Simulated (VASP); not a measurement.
# Th in VASP: single point with PBE

Aim: the single point of Th with PBE.

All numbers are computed with VASP 6.6.1; they aren't measurements. Logs are shortened: lines on timing, memory, paths and dates and some standing lists are left out, and cuts for length are marked.

## (1) The cell of the first run

The cell holds a cluster in a box, 1 atom: a = 9.810 Å, b = 9.810 Å, c = 9.810 Å, α = 90.00°, β = 90.00°, γ = 90.00°.

## (2) Single point, PBE

File INCAR:

```
SYSTEM = Th
ALGO = Normal
EDIFF = 1E-6
ENCUT = 400
GGA = PE
GGA_COMPAT = .FALSE.
ISIF = 2
ISMEAR = -1
LASPH = .TRUE.
LCHARG = .FALSE.
LMAXMIX = 6
LREAL = .FALSE.
LWAVE = .FALSE.
NBANDS = 12
NELM = 200
PREC = Accurate
SIGMA = 0.1
```

File KPOINTS:

```
k-points
0
G
  1 1 1
  0 0 0
```

File POSCAR:

```
Th
1.0
    9.8100000000      0.0000000000      0.0000000000
    0.0000000000      9.8100000000      0.0000000000
    0.0000000000      0.0000000000      9.8100000000
Th
1
Direct
    0.5100000000      0.5200000000      0.4900000000
```

Potentials or basis: VASP PAW PBE potentials, release 64 (Th).

On the command line:

```console
> cat potpaw_PBE.64/Th/POTCAR > POTCAR
> mpirun -np 1 vasp_gam > vasp.out
```

OUTCAR:

```text
SYSTEM = Th
   EDIFF = 1E-6
   ENCUT = 400
   GGA = PE
   ISIF = 2
   ISMEAR = -1
   LASPH = .TRUE.
   LREAL = .FALSE.
   NELM = 200
   PREC = Accurate

 ion  position               nearest neighbor table
   1  0.510  0.520  0.490-

  LATTYP: Found a simple cubic cell.
 ALAT       =     9.8100000000

  Lattice vectors:

 A1 = (   9.8100000000,   0.0000000000,   0.0000000000)
 A2 = (   0.0000000000,   9.8100000000,   0.0000000000)
 A3 = (   0.0000000000,   0.0000000000,   9.8100000000)

Analysis of symmetry for initial positions (statically):
=====================================================================
 Subroutine PRICEL returns:
 Original cell was already a primitive cell.

 Routine SETGRP: Setting up the symmetry group for a
 simple cubic supercell.

 Subroutine GETGRP returns: Found 48 space group operations
 (whereof  2 operations were pure point group operations)
 out of a pool of 48 trial point group operations.

The static configuration has the point symmetry C_1h.
 The point group associated with its full space group is O_h .

Analysis of symmetry for dynamics (positions and initial velocities):
=====================================================================
 Subroutine PRICEL returns:
 Original cell was already a primitive cell.

 Routine SETGRP: Setting up the symmetry group for a
 simple cubic supercell.

 Subroutine GETGRP returns: Found 48 space group operations
 (whereof  2 operations were pure point group operations)
 out of a pool of 48 trial point group operations.

The dynamic configuration has the point symmetry C_1h.
 The point group associated with its full space group is O_h .

 Subroutine INISYM returns: Found 48 space group operations
 (whereof  2 operations are pure point group operations),
 and found     1 'primitive' translations

----------------------------------------------------------------------------------------

                                     Primitive cell

  volume of cell :     944.0761

  direct lattice vectors                    reciprocal lattice vectors
     9.810000000  0.000000000  0.000000000     0.101936799  0.000000000  0.000000000
     0.000000000  9.810000000  0.000000000     0.000000000  0.101936799  0.000000000
     0.000000000  0.000000000  9.810000000     0.000000000  0.000000000  0.101936799

  length of vectors
     9.810000000  9.810000000  9.810000000     0.101936799  0.101936799  0.101936799

  position of ions in fractional coordinates (direct lattice)
     0.510000000  0.520000000  0.490000000

  ion indices of the primitive-cell ions
   primitive index   ion index
                 1           1

----------------------------------------------------------------------------------------

 KPOINTS: k-points

Automatic generation of k-mesh.
 Grid dimensions read from file:
 generate k-points for:    1    1    1

 Generating k-lattice:

  Cartesian coordinates                     Fractional coordinates (reciprocal lattice)
     0.101936799  0.000000000  0.000000000     1.000000000  0.000000000  0.000000000
     0.000000000  0.101936799  0.000000000     0.000000000  1.000000000  0.000000000
     0.000000000  0.000000000  0.101936799     0.000000000  0.000000000  1.000000000

  Length of vectors
     0.101936799  0.101936799  0.101936799

  Shift w.r.t. Gamma in fractional coordinates (k-lattice)
     0.000000000  0.000000000  0.000000000

 Subroutine IBZKPT returns following result:
 ===========================================

 Found      1 irreducible k-points:

 Following reciprocal coordinates:
            Coordinates               Weight
  0.000000  0.000000  0.000000      1.000000
   k-points           NKPTS =      1   k-points in BZ     NKDIM =      1   number of bands    NBANDS=     12
   number of dos      NEDOS =    301   number of ions     NIONS =      1
   total plane-waves  NPLWV = 262144
   dimension x,y,z NGX =    64 NGY =   64 NGZ =   64
   dimension x,y,z NGXF=   128 NGYF=  128 NGZF=  128
   ions per type =               1
   NGX,Y,Z   is equivalent  to a cutoff of  10.85, 10.85, 10.85 a.u.
   NGXF,Y,Z  is equivalent  to a cutoff of  21.69, 21.69, 21.69 a.u.
 SYSTEM =  Th
   PREC   = accura    normal or accurate (medium, high low for compatibility)
   ISTART =      0    job   : 0-new  1-cont  2-samecut
   ICHARG =      2    charge: 1-file 2-atom 10-const
   ISPIN  =      1    spin polarized calculation?
   LNONCOLLINEAR =      F non collinear calculations
   LSORBIT =      F    spin-orbit coupling
   LASPH  =      T    aspherical Exc in radial PAW
   ENCUT  =  400.0 eV  29.40 Ry    5.42 a.u.  16.00 16.00 16.00*2*pi/ulx,y,z
   NELM   =    200;   NELMIN=  2; NELMDL= -5     # of ELM steps
   EDIFF  = 0.1E-05   stopping-criterion for ELM
   LREAL  =      F    real-space projection
   EDIFFG = 0.1E-04   stopping-criterion for IOM
   NSW    =      0    number of steps for IOM
   IBRION =     -1    ionic relax: 0-MD 1-quasi-New 2-CG
   NFREE  =      0    steps in history (QN), initial steepest desc. (CG)
   ISIF   =      2    stress and relaxation
   ISYM   =      2    0-nonsym 1-usesym 2-fastsym
   POTIM  = 0.5000    time-step for ionic-motion
   TEBEG  =    0.0;   TEEND  =   0.0 temperature during run
   PSTRESS=    0.0 pullay stress
   NELECT =      12.0000    total number of electrons
   NUPDOWN=      -1.0000    fix difference up-down
   EMIN   =  10.00;   EMAX   =-10.00  energy-range for DOS
   EFERMI =   0.00;   METHOD = LEGACY
   ISMEAR =    -1;   SIGMA  =   0.10  broadening in eV -4-tet -1-fermi 0-gaus
   EFERMI_NEDOS =   21; number of points for ismear=-14 and -15
   IALGO  =     38    algorithm
   IMIX   =      4    mixing-type and parameters
     AMIX     =   0.40;   BMIX     =  1.00
     AMIX_MAG =   1.60;   BMIX_MAG =  1.00
  volume/ion in A,a.u.               =     944.08      6370.94
  Fermi-wavevector in a.u.,A,eV,Ry     =   0.382061  0.721991  1.986052  0.145971
  Thomas-Fermi vector in A             =   1.318015
   LORBIT       =      0    0 simple, 1 ext, 2 COOP (PROOUT), +10 PAW based schemes
   GGA     = PE    functional components
   LHFCALC =     F    Hartree Fock is set to
   AEXX    =    0.0000 exact exchange contribution
   IVDW    =     0    specifies the selected vdW correction
   LEPSILON=     F    determine dielectric tensor
   LRPA    =     F    only Hartree local field effects (RPA)
 non-spin polarized calculation
  energy-cutoff  :      400.00
  volume of cell :      944.08
 maximum number of plane-waves:      8536
 NGX is ok and might be reduce to    64
   NGX = 31   NGY = 31   NGZ = 31

 number of electron      11.9999997 magnetization

 Free energy of the ion-electron system (eV)
  ---------------------------------------------------
  ext. energy  EPLUGINS =         0.00000000
  ---------------------------------------------------
  free energy    TOTEN  =        -0.98453342 eV

  energy without entropy =       -0.41777057  energy(sigma->0) =       -0.70115200

 E-fermi :  -2.4979     XC(G=0):  -1.6886

 val. band max:       -3.8013844177   @ k =   0.0000   0.0000   0.0000
 cond. band min:      -2.3573234206   @ k =   0.0000   0.0000   0.0000
 fundamental gap:      1.4440609971
 Fermi energy:        -2.4979075627

 k-point     1 :       0.0000    0.0000    0.0000
  band No.  band energies     occupation
      1     -44.3249      2.00000
      2     -22.0889      2.00000
      3     -22.0889      2.00000
      4     -22.0889      2.00000
      5      -3.8014      2.00000
      6      -2.3573      0.39378
      7      -2.3573      0.39378
      8      -2.3107      0.26670
      9      -2.3107      0.26670
     10      -2.3107      0.26670
     11      -2.2845      0.21159
     12      -2.2786      0.20077

------------------------ aborting loop because EDIFF is reached ----------------------------------------

  FORCE on cell =-STRESS in cart. coord.  units (eV):
  Direction    XX          YY          ZZ          XY          YZ          ZX
  --------------------------------------------------------------------------------------
  -------------------------------------------------------------------------------------
  Total       -0.1594408     -0.1594408     -0.1594408      0.0000000      0.0000000     -0.0000000
  in kB       -0.2705845     -0.2705845     -0.2705845      0.0000000      0.0000000     -0.0000000
  external PRESSURE =      -0.2705845 kB  Pullay stress =       0.0000000 kB

 VOLUME and BASIS-vectors are now :
 -----------------------------------------------------------------------------
  energy-cutoff  :      400.00
  volume of cell :      944.08
      direct lattice vectors                 reciprocal lattice vectors
     9.810000000  0.000000000  0.000000000     0.101936799  0.000000000  0.000000000
     0.000000000  9.810000000  0.000000000     0.000000000  0.101936799  0.000000000
     0.000000000  0.000000000  9.810000000     0.000000000  0.000000000  0.101936799

 POSITION                                       TOTAL-FORCE (eV/Angst)
 -----------------------------------------------------------------------------------
      5.00310      5.10120      4.80690        -0.000000      0.000000      0.000000
 -----------------------------------------------------------------------------------
    total drift:                                0.000024     -0.000007     -0.000024

  FREE ENERGIE OF THE ION-ELECTRON SYSTEM (eV)
  ---------------------------------------------------
  free  energy   TOTEN  =        -0.9845334219 eV

  energy  without entropy=       -0.4177705745  energy(sigma->0) =       -0.70115200
```

It took 3 min on 1 thread of Intel Xeon Platinum 8488C (Sapphire Rapids), shared host; peak memory 0.53 GiB.

Results:

| Item | Value |
| --- | --- |
| Free energy | -0.9845 eV |
| Gap between the frontier levels | zero (filled and empty bands touch) |

Levels at points of the mesh, in eV from the Fermi level:
```
           k point  band 3  band 4  band 5  band 6  band 7  band 8
(0.00, 0.00, 0.00)  -19.59  -19.59   -1.30    0.14    0.14    0.19
```

Caveat: spin-orbit coupling is left out, which moves the levels of the heavy elements.

Checking the settings:

The output of the VASP run above holds a warning:

```
Your highest band is occupied at some k-points! Unless you are
performing a calculation for an insulator or semiconductor, without
unoccupied bands, you have included TOO FEW BANDS!! Please increase
the parameter NBANDS in file INCAR to ensure that the highest band
is unoccupied at all k-points. It is always recommended to include
a few unoccupied bands to accelerate the convergence of
molecular-dynamics runs (even for insulators or semiconductors),
since the presence of unoccupied bands improves wavefunction
prediction and helps to suppress 'band-crossings'.
```

With 12 bands the highest one wasn't always empty. A run without an empty band can't tell whether further states should be occupied, and if they should, its results are off.

The run was repeated with this line in the INCAR, all else as before:

```
NBANDS = 18
```

The warning no longer appears.

|  | first run | second run |
| --- | --- | --- |
| energy per atom, σ → 0 (eV) | -0.7012 | -0.7224 |
| pressure (GPa) | -0.03 | -0.03 |

With the change the energy per atom falls by 0.0212 eV. As far as this setting goes, the second run's values are the better ones. The other settings and the input cell are as before, and weren't tested.

Both runs used VASP 6.6.1, the later one in a build with local bug fixes that don't change this comparison. The second took 57 s on one core of an Intel Xeon Platinum 8375C, on a shared host.
